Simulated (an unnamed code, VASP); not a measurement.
# Cross-check of InP between VASP and the unnamed code, part 2 of 2

Wanted: the spread between two codes on one cell, functional and k mesh.

VASP 6.6.1 and the unnamed code.

So far: The structure; VASP: G0W0 gap, PBE.

The database entry behind the starting cell differs from later determinations by our own check (0.1 to 0.3 % short, probably kX units), so it need not match the best structure at ambient conditions.

### Step 3. The unnamed code: G0W0 gap, PBE

Level of this step: the unnamed code beside VASP: G0W0 on Kohn-Sham DFT, plane waves, PBE, G0W0 (unnamed code).

The unnamed code runs on its default PAW (the set named soft_2) files.

The same cell, functional and mesh now go to the unnamed code, which takes its cutoff from its data sets.

File input.yaml:

```yaml
crystal:
  lattice:
    - [0.0, 2.9305, 2.9305]
    - [2.9305, 0.0, 2.9305]
    - [2.9305, 2.9305, 0.0]
  atoms:
    - { symbol: In, position: [0.0, 0.0, 0.0] }
    - { symbol: P, position: [0.25, 0.25, 0.25] }
hamiltonian:
  xc: pbe
  pseudopotentials: { kind: paw }
kpoints:
  mp_grid: { grid: [6, 6, 6] }
scf:
  occupations: { method: fixed }
gw:
  n_empty_bands: 111
  ecut_chi: 100.0
  qp_bands: [v2, c2]
  qp_kpoints: band_edges
  screening: { model: contour_deformation }
```

The run is started by

```console
$ dft run input.yaml --threads 4 --pin off --max-ram 9216MiB --backend cpu --events-out ev --progress --plain --runs-dir out
```

Numbers of over 12 decimals in the logs are rounded to 6 here.

Log:

```text
Engine: dft, aarch64-unknown-linux-gnu
Pseudopotentials: kind: paw
Pseudopotential: In, paw, valence charge 13, recommended cutoff 420 eV (normal), In.paw
Pseudopotential: P, paw, valence charge 5, recommended cutoff 420 eV (normal), P.paw
Functional definition: PBE
  parameter kappa = 0.804
  parameter beta = 0.066725
  exchange = pbe_x(kappa = kappa, mu = beta*pi^2/3)
  correlation = pbe_c(beta = beta)
Crystal: 2 atoms, lattice volume = 50.333 Å³
Basis set: ecut = 420 eV, 941 PW (Γ)
Bands: 13, of which v1, the nominal top of the filled ones, is band 9 counted from 1 (8 counted from 0)
Symmetry: 24 space group operations
Space group: F-43m (ITA 216), of the structure as read, at distance tolerance 3.7e-5 Å
k-points: 16 of 216 (time reversal used)
Non-local potential: In, projectors of the file, l = 0: 2, l = 1: 2, l = 2: 2, l = 3: 2
Non-local potential: P, projectors of the file, l = 0: 2, l = 1: 2, l = 2: 2
PAW form: soft (Blöchl's): semilocal exchange-correlation on the pseudo side does not see the compensation charge
PAW one-centre angular grid: In, 590 points (default); XC on 64 Gauss nodes
PAW one-centre angular grid: P, 110 points (default); XC on 64 Gauss nodes
Initial density: superposition of atomic densities (neutral atoms: chi_scale 0, normalization atom), corrected by the library's trained network
Initial wavefunctions: pseudopotential atomic-orbital guess
Functional: x = pbe(κ = 0.804, μ = 0.219515), c = pbe(β = 0.066725)
SCF iter   1: F=—  HF=-6353.972389 eV  |F-HF|=—  |Δ(HF+E_count)|=         —  Δρ=1.77e-3  dr2=3.19e-3  ethr=1.77e-3  ⟨swp⟩=5.0  Hψ=1099  notcnv=0  defer=28
preconditioner: auto → none  [insulator: Δε(μ)=0.702 eV  Ē_g=14.748 eV  n_scr=14 (ndim 8)  ℏωp=22.2 eV  f_vac=0.021  ε∞_Penn≈3.3]
SCF iter   2: F=—  HF=-6353.970491 eV  |F-HF|=—  |Δ(HF+E_count)|=   1.90e-3  Δρ=1.14e-3  dr2=6.49e-4  ethr=1.77e-5  ⟨swp⟩=3.0  Hψ=550  notcnv=0  defer=28
SCF iter   3: F=—  HF=-6353.970301 eV  |F-HF|=—  |Δ(HF+E_count)|=   1.90e-4  Δρ=3.54e-4  dr2=6.07e-5  ethr=3.61e-6  ⟨swp⟩=2.0  Hψ=387  notcnv=0  defer=28
SCF iter   4: F=—  HF=-6353.970340 eV  |F-HF|=—  |Δ(HF+E_count)|=   3.83e-5  Δρ=1.39e-4  dr2=7.09e-6  ethr=3.37e-7  ⟨swp⟩=2.0  Hψ=381  notcnv=0  defer=25
SCF iter   5: F=—  HF=-6353.970339 eV  |F-HF|=—  |Δ(HF+E_count)|=   9.75e-7  Δρ=3.77e-5  dr2=9.73e-7  ethr=3.94e-8  ⟨swp⟩=2.0  Hψ=352  notcnv=0  defer=26
SCF iter   6: F=-6353.970339 eV  HF=-6353.970339 eV  |F-HF|=1.28e-8  |Δ(HF+E_count)|=   2.25e-7  Δρ=5.23e-6  dr2=2.57e-8  ethr=5.56e-10  ⟨swp⟩=5.6  Hψ=1188  notcnv=0
SCF 1 converged in 6 iterations: F = -6353.970339 eV  dr2 = 2.57e-8
  greatest PAW one-centre occupation: 0.981 electrons in one spin orbital (limit 2), on the In atom at site 0 (counted from 0), in its partial waves of l = 2
NSCF: frozen V_eff on 16 k-points
G₀W₀ screening: q 1/16
G₀W₀ screening: q 2/16 (q-point 6)
G₀W₀ screening: q 3/16 (q-point 7)
G₀W₀ screening: q 4/16 (q-point 8)
G₀W₀ screening: q 5/16 (q-point 11)
G₀W₀ screening: q 6/16 (q-point 14)
G₀W₀ screening: q 7/16 (q-point 15)
G₀W₀ screening: q 8/16 (q-point 9)
G₀W₀ screening: q 9/16 (q-point 12)
G₀W₀ screening: q 10/16 (q-point 16)
G₀W₀ screening: q 11/16 (q-point 2)
G₀W₀ screening: q 12/16 (q-point 3)
G₀W₀ screening: q 13/16 (q-point 5)
G₀W₀ screening: q 14/16 (q-point 10)
G₀W₀ screening: q 15/16 (q-point 4)
G₀W₀ screening: q 16/16 (q-point 13)
G₀W₀ self-energy: k 1/9
G₀W₀ self-energy: k 2/9
G₀W₀ self-energy: k 3/9
G₀W₀ self-energy: k 4/9
G₀W₀ self-energy: k 5/9
G₀W₀ self-energy: k 6/9
G₀W₀ self-energy: k 7/9
G₀W₀ self-energy: k 8/9
G₀W₀ self-energy: k 9/9
NSCF: frozen V_eff on 1 k-points
NSCF: frozen V_eff on 1 k-points
SCF converged after 6 iterations
Free energy (F): -6353.970339 eV
Harris-Foulkes:  -6353.970339 eV  (|F-HF|=1.28e-8)
Internal energy: -6353.970339 eV  (E = F + TS)
E sigma→0 (E₀):  -6353.970339 eV
Fermi energy:    7.002469 eV
--- Per-component energies (eV) ---
  E_band       = -52.048418
  E_kinetic    = 313.837988
  E_local      = -1398.313241  (includes V_loc(G=0)·N_el)
  E_nonlocal   = 401.502125
  E_hartree    = 551.667759
  E_xc         = -276.703648
  E_vxc        = -160.011122  (∫ρ·V_xc dr)
  E_paw        = -4725.253065  (= ΣΔE_a)
  E_vpaw       = -312.401074  (= ΣTr[D̂ρ^β])
  E_aug_tail   = 0.000030  (compensation charges beyond the density's cutoff)
  E_ewald      = -1220.708286
  E_smearing   = -0.000000  (= −TS)
  E_closure    = -0.000000  (closes the sum)
  Σ components = -6353.970339   (vs F -6353.970339, Δ=0.00e0)
--- Band table (eV; the first three rows and the last of 16) ---
  k-point 0: bands = [... 5 lower, -4.5151, 7.0025, 7.0025, 7.0025, 7.7159, 11.0876, 11.0876, 11.0876]
  k-point 1: bands = [... 5 lower, -4.2018, 4.8213, 6.6979, 6.6979, 8.8052, 11.4944, 11.5264, 11.5264]
  k-point 2: bands = [... 5 lower, -3.3932, 2.4383, 6.2256, 6.2256, 8.6586, 11.8657, 11.8657, 13.2732]
  k-point 15: bands = [... 5 lower, -2.0769, 1.3604, 4.1958, 4.2195, 10.2829, 10.6250, 13.7920, 14.0753]
--- G₀W₀: contour deformation, 7 samples at zero and on the imaginary axis and 2 off it, 216 q-points, 111 empty bands' worth ---
  eigenvalues of the whole cell's RPA ε∞ on this k-mesh (on a slab, of 1 + 4πα/V) = 19.7525, 19.7525, 19.7525; static W/v taken at q = 0 is 0.050626
  bands read: the sum over 120 bands ends inside a degenerate multiplet in 1 slot, whose members it reads at an even weight; the widest, k=0: bands 119 to 121 (counted from 1) at 2/3 each
  gw.qp_kpoints: band_edges: 9 of 16 stored k-points solved, in 1 pass; an edge of the gap read off the rows below is read off those points alone
    valence top: of the k-points left out ik 7 came nearest to being solved in a further pass, in band 9 (counted from 1, as in the quasiparticle table): it holds the edge there only if its correction is more favourable than any solved in that band by at least 1.013 eV; those differ by 0.137 eV
    conduction bottom: of the k-points left out ik 10 came nearest to being solved in a further pass, in band 10 (counted from 1, as in the quasiparticle table): it holds the edge there only if its correction is more favourable than any solved in that band by at least 1.284 eV; those differ by 0.319 eV
    ik  band        ε_KS         Σx   Σc(E_QP)       V_xc       Z   E_QP_lin       E_QP  E_QP is
     0     8      7.0025   -16.6877     1.2485   -15.0905  0.7379     6.6472     6.6538  root
     0     9      7.0025   -16.6877     1.2485   -15.0905  0.7379     6.6472     6.6538  root
     0    10      7.7159   -10.3199    -3.5726   -14.0756  0.7606     7.9003     7.8989  root
     0    11     11.0876    -7.1277    -4.2520   -11.5691  0.7496    11.2787    11.2769  root
     1     8      6.6979   -16.4272     1.3446   -14.7117  0.7368     6.3191     6.3270  root
     1     9      6.6979   -16.4272     1.3446   -14.7117  0.7368     6.3191     6.3270  root
     1    10      8.8052    -9.5993    -3.7068   -13.4867  0.7553     8.9872     8.9858  root
     1    11     11.4944    -7.6268    -4.3604   -12.1475  0.7392    11.6559    11.6546  root
     2     8      6.2256   -16.2007     1.5453   -14.2508  0.7337     5.8109     5.8210  root
     2     9      6.2256   -16.2007     1.5453   -14.2508  0.7337     5.8109     5.8210  root
     2    10      8.6586    -8.9361    -3.7847   -12.8911  0.7608     8.8302     8.8289  root
     2    11     11.8657    -6.9224    -4.4993   -11.6013  0.7377    12.0468    12.0453  root
     3     8      6.0304   -16.1338     1.6330   -14.0836  0.7321     5.6019     5.6131  root
     3     9      6.0304   -16.1338     1.6330   -14.0836  0.7321     5.6019     5.6131  root
     3    10      8.5028    -8.9876    -3.7452   -12.8948  0.7619     8.6659     8.6648  root
     3    11     11.8063    -6.7413    -4.4535   -11.3517  0.7392    11.9644    11.9632  root
     4     8      6.1880   -16.0186     1.5093   -14.1029  0.7338     5.7713     5.7816  root
     4     9      6.1880   -16.0186     1.5093   -14.1029  0.7338     5.7713     5.7816  root
     4    10      9.6581   -10.1959    -3.9062   -14.3381  0.7428     9.8968     9.8941  root
     4    11     10.1252    -6.7279    -3.9595   -10.7624  0.7618    10.2004    10.2002  root
     6     8      4.8379   -15.5092     1.9340   -13.1169  0.7200     4.3635     4.3796  root
     6     9      5.6127   -15.8710     1.7821   -13.6459  0.7283     5.1561     5.1697  root
     6    10      9.5937    -8.6750    -3.9487   -12.7964  0.7537     9.7678     9.7664  root
     6    11     11.3891    -6.8767    -4.4130   -11.4188  0.7393    11.5191    11.5183  root
[...]
9     8      5.1037   -15.6262     1.9900   -13.1672  0.7218     4.6180     4.6348  root
     9     9      5.1037   -15.6262     1.9900   -13.1672  0.7218     4.6180     4.6348  root
     9    10      9.0529    -6.8907    -3.7071   -10.6115  0.7678     9.0667     9.0667  root
     9    11      9.8555    -7.7745    -4.0628   -11.9595  0.7529     9.9784     9.9777  root
    12     8      4.6811   -15.5004     2.1796   -12.8350  0.7157     4.1762     4.1953  root
    12     9      4.6811   -15.5004     2.1796   -12.8350  0.7157     4.1762     4.1953  root
    12    10      8.7640    -6.5686    -3.6156   -10.1205  0.7704     8.7005     8.7003  root
    12    11      9.2700    -7.8642    -3.8742   -11.8490  0.7597     9.3811     9.3806  root
```

The job ended after 20 s (4 threads of Arm Neoverse V2, shared host; peak memory 0.46 GiB).

### Step 4. Comparison

Known differences besides the potentials themselves: the two programs' PAW sets differ in cores and partial waves; the cutoff is 420 eV in the unnamed code and 300 eV in VASP; VASP leaves aspherical gradient terms in its spheres out (LASPH is not set), the unnamed code keeps them; the unnamed code integrates over frequency by contour deformation, VASP on a grid of NOMEGA points. Total energies have different zeros and are not compared.

The two programs side by side:

```csv
quantity,unnamed code,VASP,difference
G0W0 gap on the mesh (eV),1.25,1.24,+0.01
PBE gap under it (eV),0.71,0.70,+0.01
```

### Step 5. What came out

```
difference in G0W0 gap on the mesh (G0W0 gap, PBE) : 0.013 eV
```

**Reading.** The difference in G0W0 gap on the mesh is 0.013 eV (G0W0 gap, PBE), within the 0.15 eV picked in this series as the mark of a large difference. How closely two codes agree says nothing of how well the functional describes the real material.

[Lines on the potential files, build, host, timing and source positions are cut from VASP's logs without a mark.]

[Logs are printed without paths, hosts, clocks, repeated set-up lines and the standing remarks that a program may print on its own settings, such as how far it seeks lower states.]

[Hosts, paths, dates, database ids (printed as entryN), source tags and the programs' standing remarks are cut or masked in the printed files.]
